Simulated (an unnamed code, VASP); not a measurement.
**Te2Pt: VASP beside the unnamed code**

Wanted: the spread between two codes on one cell, functional and k mesh. The cell is taken from a series of runs on this material, whose earlier steps may have relaxed, scaled, displaced or heated it; both programs get it as it stands.

Main program and level: unnamed code; plane waves, with VASP 6.6.1 beside it; PBE.

## (1) Starting point

The cell holds 3 atoms: 1 Pt and 2 Te. Cell: a = 3.943 Å, b = 3.943 Å, c = 31.000 Å, α = 90.0°, β = 90.0°, γ = 120.0°. Vacuum lies along c.

## (2) the unnamed code: zone-centre phonons, PBE

The unnamed code runs on its PAW soft_1 files.

Second derivatives magnify differences that forces hide, and they need a tight electronic threshold.

Input file input.yaml:

```yaml
crystal:
  lattice:
    - [3.9426131456, 0.0, 0.0]
    - [-1.9713065728, 3.4144031414, 0.0]
    - [0.0, 0.0, 31.0]
  atoms:
    - { symbol: Pt, position: [0.3333333333, 0.6666666667, 0.3225806452] }
    - { symbol: Te, position: [0.6666666667, 0.3333333333, 0.37181362] }
    - { symbol: Te, position: [0.6666666667, 0.3333333333, 0.2733476703] }
  periodic: [true, true, false]
kpoints:
  mp_grid: { grid: [12, 12, 1] }
hamiltonian:
  xc: pbe
  pseudopotentials: { kind: paw, paw: { folder: soft_1 } }
scf:
  occupations: { method: methfessel_paxton, width: 0.2 }
output:
  eigenvalues: true
phonons:
  method: dfpt
```

Launch:

```sh
> dft run input.yaml --threads 4 --pin off --max-ram 16384MiB --backend cpu --events-out ev --progress --plain --runs-dir out
```

Numbers of over 12 decimals in the logs are rounded to 6 here.

The log of the run:

```text
Warning: crystal.symmetry: narrowed to the stabiliser of the run's FFT grids — unitary ops 12 → 6. A phonons.method: dfpt run fills in the rows of the dynamical matrix that it does not solve by its symmetry operations, which is exact only for operations that map its FFT grids onto themselves: filled in by any other, the frequencies could depend on the order in which like atoms are typed, or, by more than the grids' own error, on where the crystal sits among the grids' points. Excluded: 6 operations. The run can therefore solve more perturbations, solve them on more k-points, or both, and cost more. [rest of the remark cut]
Engine: dft, aarch64-unknown-linux-gnu
Pseudopotentials: kind: paw
Pseudopotential: Pt, paw, valence charge 18, recommended cutoff 420 eV (normal), soft_1/Pt.paw
Pseudopotential: Te, paw, valence charge 16, recommended cutoff 420 eV (normal), soft_1/Te.paw
Functional definition: PBE
  parameter kappa = 0.804
  parameter beta = 0.066725
  exchange = pbe_x(kappa = kappa, mu = beta*pi^2/3)
  correlation = pbe_c(beta = beta)
Crystal: 3 atoms, lattice volume = 417.312 Å³
Basis set: ecut = 420 eV, 8251 PW (Γ), exchange–correlation on 54×54×432 points (8 copies of the dense FFT grid, shifted against one another)
Bands: 30, of which v1, the nominal top of the filled ones, is band 25 counted from 1 (24 counted from 0)
Symmetry: 12 space group operations
k-points: 43 of 144 (irreducible under 2 space group operations, time reversal used)
Non-local potential: Pt, projectors of the file, l = 0: 3, l = 1: 2, l = 2: 2, l = 3: 1
Non-local potential: Te, projectors of the file, l = 0: 2, l = 1: 2, l = 2: 2, l = 3: 1
PAW form: soft (Blöchl's): semilocal exchange-correlation on the pseudo side does not see the compensation charge
PAW one-centre angular grid: Pt, 590 points (default); XC on 64 Gauss nodes
PAW one-centre angular grid: Te, 590 points (default); XC on 64 Gauss nodes
Initial density: superposition of atomic densities (neutral atoms: chi_scale 0, normalization atom)
Initial wavefunctions: pseudopotential atomic-orbital guess
Functional: x = pbe(κ = 0.804, μ = 0.219515), c = pbe(β = 0.066725)
iter 1 solved again at ethr=2.48e-3 eV; its pass at ethr=3.10e-3 eV (dr2=1.24e0 eV) is discarded
SCF iter   1: F=—  HF=-26485.291407 eV  |F-HF|=—  |Δ(HF+E_count)|=         —  Δρ=1.90e-2  dr2=1.25e0  ethr=2.48e-3  ⟨swp⟩=1.6  Hψ=10458  notcnv=0
preconditioner: auto → LDOS  [metal: Δε(μ)=0.068 eV  Ē_g=7.983 eV  σ=0.200 eV  W_gap=0.27  n_scr=48 (ndim 8)  ℏωp=8.5 eV  f_vac=0.767  D(μ)=2.52/eV (n_scr^D=10)  β→1.0]
SCF iter   2: F=—  HF=-26485.073279 eV  |F-HF|=—  |Δ(HF+E_count)|=   2.18e-1  S|Δr|=    0.00e0  Δρ=7.79e-3  dr2=2.38e-1  ethr=2.48e-3  ⟨swp⟩=3.7  Hψ=3218  notcnv=0
SCF iter   3: F=—  HF=-26485.007818 eV  |F-HF|=—  |Δ(HF+E_count)|=   6.55e-2  S|Δr|=    0.00e0  Δρ=2.07e-3  dr2=2.58e-2  ethr=4.77e-4  ⟨swp⟩=3.0  Hψ=3361  notcnv=0  defer=2
SCF iter   4: F=—  HF=-26485.001543 eV  |F-HF|=—  |Δ(HF+E_count)|=   6.28e-3  S|Δr|=    0.00e0  Δρ=5.05e-4  dr2=1.25e-3  ethr=5.16e-5  ⟨swp⟩=3.0  Hψ=2681  notcnv=0  defer=2
SCF iter   5: F=—  HF=-26485.001451 eV  |F-HF|=—  |Δ(HF+E_count)|=   9.20e-5  S|Δr|=    0.00e0  Δρ=1.18e-4  dr2=1.75e-4  ethr=2.51e-6  ⟨swp⟩=3.0  Hψ=2705  notcnv=0  defer=2
SCF iter   6: F=—  HF=-26485.001497 eV  |F-HF|=—  |Δ(HF+E_count)|=   4.58e-5  S|Δr|=    0.00e0  Δρ=3.42e-5  dr2=1.31e-5  ethr=3.50e-7  ⟨swp⟩=3.1  Hψ=2193  notcnv=0  defer=2
SCF iter   7: F=—  HF=-26485.001499 eV  |F-HF|=—  |Δ(HF+E_count)|=   1.95e-6  S|Δr|=    0.00e0  Δρ=1.26e-5  dr2=2.20e-6  ethr=2.63e-8  ⟨swp⟩=3.0  Hψ=2656  notcnv=0  defer=2
SCF iter   8: F=—  HF=-26485.001603 eV  |F-HF|=—  |Δ(HF+E_count)|=   1.04e-4  S|Δr|=    0.00e0  Δρ=3.73e-6  dr2=1.26e-7  ethr=4.40e-9  ⟨swp⟩=3.0  Hψ=2552  notcnv=0  defer=2
SCF iter   9: F=—  HF=-26485.001603 eV  |F-HF|=—  |Δ(HF+E_count)|=   1.03e-7  S|Δr|=    0.00e0  Δρ=7.71e-7  dr2=3.00e-9  ethr=2.51e-10  ⟨swp⟩=3.9  Hψ=2938  notcnv=0  defer=2
SCF iter  10: F=—  HF=-26485.001603 eV  |F-HF|=—  |Δ(HF+E_count)|=   1.32e-8  S|Δr|=    0.00e0  Δρ=1.73e-7  dr2=1.49e-10  ethr=6.01e-12  ⟨swp⟩=3.0  Hψ=2645  notcnv=0  defer=2
SCF iter  11: F=—  HF=-26485.001603 eV  |F-HF|=—  |Δ(HF+E_count)|=   1.93e-9  S|Δr|=    0.00e0  Δρ=4.72e-8  dr2=1.86e-11  ethr=1.00e-12  ⟨swp⟩=3.3  Hψ=2543  notcnv=0  defer=2
SCF iter  12: F=-26485.001603 eV  HF=-26485.001603 eV  |F-HF|=3.64e-12  |Δ(HF+E_count)|=  3.49e-10  S|Δr|=    0.00e0  Δρ=2.26e-8  dr2=2.78e-12  ethr=1.00e-12  ⟨swp⟩=15.3  Hψ=9592  notcnv=0
SCF 1 converged in 12 iterations: F = -26485.001603 eV  dr2 = 2.78e-12
  greatest PAW one-centre occupation: 1.000 electrons in one spin orbital (limit 2), on the Pt atom at site 0 (counted from 0), in its partial waves of l = 0
DFPT response loops at Γ: preconditioner auto → none (partly filled bands, converged f_vac=0.768); β = 0.50; Broyden in place of MSR1
SCF converged after 12 iterations
Stability not checked: this state was not tested for a lower state beside it, because cold or Methfessel-Paxton smearing, or corrected tetrahedra, fill the levels in a way that the test cannot read (fill_not_monotonic; see scf.lower_state_search)
Free energy (F): -26485.001603 eV
Harris-Foulkes:  -26485.001603 eV  (|F-HF|=3.64e-12)
Internal energy: -26484.995019 eV  (E = F + TS)
E sigma→0 (E₀):  -26484.999957 eV
Entropy (-TS):   -0.006583 eV (-2.194 meV/atom)
Fermi energy:    -4.023931 eV
Step filling:    the computed levels leave a gap of 0.0231 eV = 0.1 smearing widths at the electron count; against every level under it full and every level over it empty, smearing changes F+E_penalty+E_count by -1.704 meV and its σ→0 estimate by -0.058 meV
--- Per-component energies (eV) ---
  E_band       = -1584.313954
  E_kinetic    = 940.417314
  E_local      = -110037.348834  (includes V_loc(G=0)·N_el)
  E_nonlocal   = 333.781123
  E_hartree    = 54379.469063
  E_xc         = -476.437721
  E_vxc        = -473.964945  (∫ρ·V_xc dr)
  E_paw        = -18824.521828  (= ΣΔE_a)
  E_vpaw       = -1106.137951  (= ΣTr[D̂ρ^β])
  E_aug_tail   = 0.001270  (compensation charges beyond the density's cutoff)
  E_ewald      = 47199.644592
  E_smearing   = -0.006583  (= −TS)
  E_closure    = -0.000000  (closes the sum)
  Σ components = -26485.001603   (vs F -26485.001603, Δ=0.00e0)
--- Band table (eV; the first three rows and the last of 43) ---
  k-point 0: bands = [... 21 lower, -6.6887, -5.1691, -3.3019, -3.3019, -3.2496, -3.2496, -1.7353 (-1.7353°), -0.5191, ... 1 higher]
  k-point 1: bands = [... 21 lower, -6.7478, -5.0940, -3.7859, -3.5800, -3.4920, -3.2140, -1.2686 (-1.2686°), -0.4285, ... 1 higher]
  k-point 2: bands = [... 21 lower, -6.9314, -5.0639, -4.5512, -4.0722, -3.9626, -3.1239, -0.6930 (-0.6931°), -0.2161, ... 1 higher]
  k-point 42: bands = [... 21 lower, -7.5177, -6.8143, -6.5723, -5.4296, -3.8959, -2.8189, -0.8565, 0.6558, ... 1 higher]
  ° read free of the cell's end (the report's vacuum.weakly_bound_levels)
--- Phonons (Γ-DFPT): 6 representative perturbations + reference, on 43 of 144 k-points (Σ response iterations 31) ---
  ASR residual: 1.017e-4 → 0.000e0 eV/Å²; symmetrization residual: 1.338e-4 eV/Å²
  The last average, over the group as it would stand without the narrowing to the FFT grids, took up to 7.959e-6 eV/Å² of the zone centre's force constants
  ASR residual per site (eV/Å²): 1.02e-4 3.34e-5 1.83e-5
  Γ frequencies (cm⁻¹): 0.00 0.00 0.00 87.23 87.23 109.92 109.92 115.65 152.50
  non-analytic LO–TO correction: not included (Born effective charges unavailable; polar crystals: no LO–TO splitting at Γ)
```

Wall time 2.9 min (4 threads of Arm Neoverse V1, shared host); peak memory 2 GiB.

The column dr2 measures how far the density is from self-consistency, as an energy; F and HF (Harris–Foulkes) agree once it is small.

[end of part 1 of 2]

[Lines on the potential files, build, host, timing and source positions are cut from VASP's logs without a mark.]

[Logs are printed without paths, hosts, clocks, repeated set-up lines and the standing remarks that a program may print on its own settings, such as how far it seeks lower states.]

[Hosts, paths, dates, database ids (printed as entryN), source tags and the programs' standing remarks are cut or masked in the printed files.]

[VASP runs that did not converge can be left out without a line of their own.]
